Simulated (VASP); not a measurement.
# Eu3Mg (Pm-3m) in VASP: a series of runs

The runs below take Eu3Mg through single point, with LDA.

All numbers are computed with VASP 6.6.1; they aren't measurements. Logs are shortened: lines on timing, memory, paths and dates and some standing lists are left out, and cuts for length are marked.

## (1) The cell of the first run

Symmetry: Pm-3m, No. 221, cubic system. The conventional cell has a = 4.749 Å, b = 4.749 Å, c = 4.749 Å, α = 90.00°, β = 90.00°, γ = 90.00°. Within 4.4 Å of Eu (site symmetry 4/mmm) lie 8 Eu at 3.36 Å and 4 Mg at 3.36 Å. Mg (site symmetry m-3m) has 12 Eu at 3.36 Å within 4.4 Å.

## (2) Single point, LDA, collinear spin, ferromagnetic start (26.78 Å³/atom)

INCAR reads:

```
PREC     = Accurate       # precision mode
ENCUT    = 520            # plane-wave cutoff, eV
EDIFF    = 1E-6           # SCF threshold, eV
ISMEAR   = -1             # smearing method
SIGMA    = 0.05           # smearing width, eV
LREAL    = False          # projectors in reciprocal space
LASPH    = True           # aspherical terms in the spheres
NELM     = 150            # most SCF steps
ALGO     = Normal         # electronic algorithm
ISIF     = 2              # what is computed and relaxed
LWAVE    = False          # write WAVECAR
LCHARG   = False          # write CHGCAR
ISPIN    = 2              # spin polarisation
MAGMOM   = 7 7 7 0        # initial moments
LORBIT   = 11             # projections on sites
LMAXMIX  = 6              # l up to which the mixer works
GGA      = CA             # functional
NBANDS   = 38             # bands
```

KPOINTS reads:

```
Automatic mesh
0
Gamma
  5 5 5
```

POSCAR reads:

```
Eu3Mg
1.0
    4.7494585404      0.0000000000      0.0000000000
    0.0000000000      4.7494585404      0.0000000000
    0.0000000000      0.0000000000      4.7494585404
Eu Mg
3 1
Direct
    0.5000000000      0.5000000000      0.0000000000
    0.5000000000      0.0000000000      0.5000000000
    0.0000000000      0.5000000000      0.5000000000
    0.0000000000      0.0000000000      0.0000000000
```

Potentials or basis: VASP PAW PBE potentials, release 64 (Eu, Mg).

Launch:

```bash
$ cat potpaw_PBE.64/Eu/POTCAR potpaw_PBE.64/Mg/POTCAR > POTCAR
$ mpirun -np 1 vasp_std > vasp.out
```

OUTCAR:

```text
PREC = Accurate
   ENCUT = 520
   EDIFF = 1E-6
   ISMEAR = -1
   LREAL = False
   LASPH = True
   NELM = 150
   ISIF = 2
   ISPIN = 2
   LORBIT = 11
   GGA = CA

 ion  position               nearest neighbor table
   1  0.500  0.500  0.000-   2 3.36   3 3.36   4 3.36   2 3.36   3 3.36   2 3.36   4 3.36   2 3.36
                             3 3.36   4 3.36   3 3.36   4 3.36
   2  0.500  0.000  0.500-   1 3.36   3 3.36   4 3.36   1 3.36   4 3.36   1 3.36   3 3.36   1 3.36
                             3 3.36   4 3.36   4 3.36   3 3.36
   3  0.000  0.500  0.500-   1 3.36   2 3.36   4 3.36   1 3.36   4 3.36   2 3.36   4 3.36   4 3.36
                             1 3.36   2 3.36   1 3.36   2 3.36
   4  0.000  0.000  0.000-   1 3.36   2 3.36   3 3.36   2 3.36   3 3.36   1 3.36   3 3.36   3 3.36
                             1 3.36   2 3.36   2 3.36   1 3.36

  LATTYP: Found a simple cubic cell.
 ALAT       =     4.7494585404

  Lattice vectors:

 A1 = (   4.7494585404,   0.0000000000,   0.0000000000)
 A2 = (   0.0000000000,   4.7494585404,   0.0000000000)
 A3 = (   0.0000000000,   0.0000000000,   4.7494585404)

Analysis of symmetry for initial positions (statically):
=====================================================================
 Subroutine PRICEL returns:
 Original cell was already a primitive cell.

 Routine SETGRP: Setting up the symmetry group for a
 simple cubic supercell.

 Subroutine GETGRP returns: Found 48 space group operations
 (whereof 48 operations were pure point group operations)
 out of a pool of 48 trial point group operations.

The static configuration has the point symmetry O_h .

Analysis of symmetry for dynamics (positions and initial velocities):
=====================================================================
 Subroutine PRICEL returns:
 Original cell was already a primitive cell.

 Routine SETGRP: Setting up the symmetry group for a
 simple cubic supercell.

 Subroutine GETGRP returns: Found 48 space group operations
 (whereof 48 operations were pure point group operations)
 out of a pool of 48 trial point group operations.

The dynamic configuration has the point symmetry O_h .

Analysis of structural, dynamic, and magnetic symmetry:
=====================================================================
 Subroutine PRICEL returns:
 Original cell was already a primitive cell.

 Routine SETGRP: Setting up the symmetry group for a
 simple cubic supercell.

 Subroutine GETGRP returns: Found 48 space group operations
 (whereof 48 operations were pure point group operations)
 out of a pool of 48 trial point group operations.

The overall configuration has the point symmetry O_h .

 Subroutine INISYM returns: Found 48 space group operations
 (whereof 48 operations are pure point group operations),
 and found     1 'primitive' translations

----------------------------------------------------------------------------------------

                                     Primitive cell

  volume of cell :     107.1352

  direct lattice vectors                    reciprocal lattice vectors
     4.749458540  0.000000000  0.000000000     0.210550317  0.000000000  0.000000000
     0.000000000  4.749458540  0.000000000     0.000000000  0.210550317  0.000000000
     0.000000000  0.000000000  4.749458540     0.000000000  0.000000000  0.210550317

  length of vectors
     4.749458540  4.749458540  4.749458540     0.210550317  0.210550317  0.210550317

  position of ions in fractional coordinates (direct lattice)
     0.500000000  0.500000000  0.000000000
     0.500000000  0.000000000  0.500000000
     0.000000000  0.500000000  0.500000000
     0.000000000  0.000000000  0.000000000

  ion indices of the primitive-cell ions
   primitive index   ion index
                 1           1
                 2           2
                 3           3
                 4           4

[... 22 lines left out ...]
 ===========================================

 Found     10 irreducible k-points:

 Following reciprocal coordinates:
            Coordinates               Weight
  0.000000  0.000000  0.000000      1.000000
  0.200000  0.000000  0.000000      6.000000
  0.400000  0.000000  0.000000      6.000000
  0.200000  0.200000  0.000000     12.000000
  0.400000  0.200000  0.000000     24.000000
  0.400000  0.400000  0.000000     12.000000
  0.200000  0.200000  0.200000      8.000000
  0.400000  0.200000  0.200000     24.000000
  0.400000  0.400000  0.200000     24.000000
  0.400000  0.400000  0.400000      8.000000
   k-points           NKPTS =     10   k-points in BZ     NKDIM =     10   number of bands    NBANDS=     38
   number of dos      NEDOS =    301   number of ions     NIONS =      4
   total plane-waves  NPLWV =  46656
   dimension x,y,z NGX =    36 NGY =   36 NGZ =   36
   dimension x,y,z NGXF=    72 NGYF=   72 NGZF=   72
   ions per type =               3   1
   NGX,Y,Z   is equivalent  to a cutoff of  12.60, 12.60, 12.60 a.u.
   NGXF,Y,Z  is equivalent  to a cutoff of  25.20, 25.20, 25.20 a.u.
 SYSTEM =  unknown system
   PREC   = accura    normal or accurate (medium, high low for compatibility)
   ISTART =      0    job   : 0-new  1-cont  2-samecut
   ICHARG =      2    charge: 1-file 2-atom 10-const
   ISPIN  =      2    spin polarized calculation?
   LNONCOLLINEAR =      F non collinear calculations
   LSORBIT =      F    spin-orbit coupling
   LASPH  =      T    aspherical Exc in radial PAW
   ENCUT  =  520.0 eV  38.22 Ry    6.18 a.u.   8.83  8.83  8.83*2*pi/ulx,y,z
   NELM   =    150;   NELMIN=  2; NELMDL= -5     # of ELM steps
   EDIFF  = 0.1E-05   stopping-criterion for ELM
   LREAL  =      F    real-space projection
   EDIFFG = 0.1E-04   stopping-criterion for IOM
   NSW    =      0    number of steps for IOM
   IBRION =     -1    ionic relax: 0-MD 1-quasi-New 2-CG
   NFREE  =      0    steps in history (QN), initial steepest desc. (CG)
   ISIF   =      2    stress and relaxation
   ISYM   =      2    0-nonsym 1-usesym 2-fastsym
   POTIM  = 0.5000    time-step for ionic-motion
   TEBEG  =    0.0;   TEEND  =   0.0 temperature during run
   PSTRESS=    0.0 pullay stress
   NELECT =      53.0000    total number of electrons
   NUPDOWN=      -1.0000    fix difference up-down
   EMIN   =  10.00;   EMAX   =-10.00  energy-range for DOS
   EFERMI =   0.00;   METHOD = LEGACY
   ISMEAR =    -1;   SIGMA  =   0.05  broadening in eV -4-tet -1-fermi 0-gaus
   EFERMI_NEDOS =   21; number of points for ismear=-14 and -15
   IALGO  =     38    algorithm
   IMIX   =      4    mixing-type and parameters
     AMIX     =   0.40;   BMIX     =  1.00
     AMIX_MAG =   1.60;   BMIX_MAG =  1.00
  volume/ion in A,a.u.               =      26.78       180.75
  Fermi-wavevector in a.u.,A,eV,Ry     =   1.294760  2.446742 22.808862  1.676404
  Thomas-Fermi vector in A             =   2.426323
   LORBIT       =     11    0 simple, 1 ext, 2 COOP (PROOUT), +10 PAW based schemes
   GGA     = CA    functional components
   LHFCALC =     F    Hartree Fock is set to
   AEXX    =    0.0000 exact exchange contribution
   IVDW    =     0    specifies the selected vdW correction
   LEPSILON=     F    determine dielectric tensor
   LRPA    =     F    only Hartree local field effects (RPA)
 spin polarized calculation
  energy-cutoff  :      520.00
  volume of cell :      107.14
 maximum number of plane-waves:      2911
 NGX is ok and might be reduce to    36
   NGX = 17   NGY = 17   NGZ = 17

 number of electron      52.9999987 magnetization      21.8378971

 Free energy of the ion-electron system (eV)
  ---------------------------------------------------
  ext. energy  EPLUGINS =         0.00000000
  ---------------------------------------------------
  free energy    TOTEN  =       -35.94068814 eV

  energy without entropy =      -35.90398884  energy(sigma->0) =      -35.92233849

 E-fermi :   3.2683     XC(G=0): -10.4518

 val. band max:        3.2526080770   @ k =   0.4000   0.0000   0.0000
 cond. band min:       3.2701310894   @ k =   0.4000   0.4000   0.0000
 fundamental gap:      0.0175230124
 Fermi energy:         3.2682925766

 spin component 1

 k-point     1 :       0.0000    0.0000    0.0000
  band No.  band energies     occupation
      1     -37.9595      1.00000
      2     -37.7410      1.00000
      3     -37.7410      1.00000
      4     -17.3813      1.00000
      5     -17.3813      1.00000
      6     -17.3813      1.00000
[... 399 lines left out ...]
     37       2.9251      0.99896
     38       3.8738      0.00001
 Fermi energy:         3.2682925766

 spin component 2

 k-point     1 :       0.0000    0.0000    0.0000
  band No.  band energies     occupation
      1     -35.1611      1.00000
      2     -34.9007      1.00000
      3     -34.9007      1.00000
      4     -15.3263      1.00000
      5     -15.3263      1.00000
      6     -15.3263      1.00000
[... 399 lines left out ...]
     37       7.2558      0.00000
     38       7.3351      0.00000

------------------------ aborting loop because EDIFF is reached ----------------------------------------

  FORCE on cell =-STRESS in cart. coord.  units (eV):
  Direction    XX          YY          ZZ          XY          YZ          ZX
  --------------------------------------------------------------------------------------
  -------------------------------------------------------------------------------------
  Total        2.8513926      2.8513926      2.8513926      0.0000000     -0.0000000      0.0000000
  in kB       42.6417770     42.6417770     42.6417770      0.0000000     -0.0000000      0.0000000
  external PRESSURE =      42.6417770 kB  Pullay stress =       0.0000000 kB

 VOLUME and BASIS-vectors are now :
 -----------------------------------------------------------------------------
  energy-cutoff  :      520.00
  volume of cell :      107.14
      direct lattice vectors                 reciprocal lattice vectors
     4.749458540  0.000000000  0.000000000     0.210550317  0.000000000  0.000000000
     0.000000000  4.749458540  0.000000000     0.000000000  0.210550317  0.000000000
     0.000000000  0.000000000  4.749458540     0.000000000  0.000000000  0.210550317

 POSITION                                       TOTAL-FORCE (eV/Angst)
 -----------------------------------------------------------------------------------
      2.37473      2.37473      0.00000         0.000000      0.000000      0.000000
      2.37473      0.00000      2.37473         0.000000      0.000000      0.000000
      0.00000      2.37473      2.37473         0.000000      0.000000      0.000000
      0.00000      0.00000      0.00000         0.000000      0.000000      0.000000
 -----------------------------------------------------------------------------------
    total drift:                                0.000000      0.000000      0.000000

  FREE ENERGIE OF THE ION-ELECTRON SYSTEM (eV)
  ---------------------------------------------------
  free  energy   TOTEN  =       -35.9406881394 eV

  energy  without entropy=      -35.9039888435  energy(sigma->0) =      -35.92233849

 total charge

# of ion       s       p       d       f       tot
--------------------------------------------------
    1        2.095   5.628   0.556   6.527  14.806
    2        2.095   5.628   0.556   6.527  14.806
    3        2.095   5.628   0.556   6.527  14.806
    4        0.258   0.142   0.012   0.000   0.411
--------------------------------------------------
tot          6.542  17.027   1.679  19.580  44.828

 magnetization (x)

# of ion       s       p       d       f       tot
--------------------------------------------------
    1        0.008  -0.061   0.228   6.511   6.686
    2        0.008  -0.061   0.228   6.511   6.686
    3        0.008  -0.061   0.228   6.511   6.686
    4       -0.009   0.020   0.004   0.000   0.014
--------------------------------------------------
tot          0.015  -0.162   0.687  19.533  20.073
```

It took 5.2 min on 1 thread of Intel Xeon 6975P-C (Granite Rapids), shared host; peak memory 0.24 GiB.

What came out:

- Free energy: -35.9407 eV
- Pressure: 4.3 GPa
- Net moment: 21.84 μB per cell
- Site moments: Eu +6.69; Mg +0.01 μB
- Valence electrons inside the program's atomic spheres: Eu 14.81; Mg 0.41

Levels at points of the mesh, in eV from the Fermi level:
Spin up:
```csv
k point,band 34,band 35,band 36,band 37,band 38
"(0.00, 0.00, 0.00)",-0.43,-0.43,-0.41,-0.41,-0.38
```
Spin down:
```tsv
k point	band 13	band 14	band 15	band 16	band 17	band 18	band 19	band 20
(0.00, 0.00, 0.00)	-4.70	-2.07	-0.51	-0.51	0.17	0.17	0.17	2.45
```

Caveat: the highest band isn't always empty, so the run may have too few bands; the cell stands under pressure; the PAW data sets were made with another functional, which shifts forces and pressure a little; spin-orbit coupling is left out, which moves the levels of the heavy elements; semilocal functionals describe open f shells poorly, which spoils levels, moments and volumes. The state reached can hang on the start; a lower one may exist.

[end of part 1 of 2]

Refining the calculation:

The output of one of the VASP runs behind these results (Eu3Mg, LDA, 5×5×5 mesh) holds a warning:

```
Your highest band is occupied at some k-points! Unless you are
performing a calculation for an insulator or semiconductor, without
unoccupied bands, you have included TOO FEW BANDS!! Please increase
the parameter NBANDS in file INCAR to ensure that the highest band
is unoccupied at all k-points. It is always recommended to include
a few unoccupied bands to accelerate the convergence of
molecular-dynamics runs (even for insulators or semiconductors),
since the presence of unoccupied bands improves wavefunction
prediction and helps to suppress 'band-crossings'.
```

With 38 bands the highest one wasn't always empty. A run without an empty band can't tell whether further states should be occupied, and if they should, its results are off.

So the calculation was run again with this line in the INCAR, and nothing else changed:

```
NBANDS = 54
```

The warning no longer appears.

|  | first run | second run |
| --- | --- | --- |
| energy per atom, σ → 0 (eV) | -8.9806 | -8.9904 |
| size of the cell's net moment (μB) | 21.84 | 22.06 |

With the change the energy per atom falls by 0.0098 eV and the net moment rises by 0.22 μB. As far as this setting goes, the second run's values are the better ones. The other settings and the input cell are as before, and weren't tested.

Both runs used VASP 6.6.1, the later one in a build with local bug fixes that don't change this comparison. The second took 156 s on one core of an Intel Xeon 6975P-C, on a shared host.
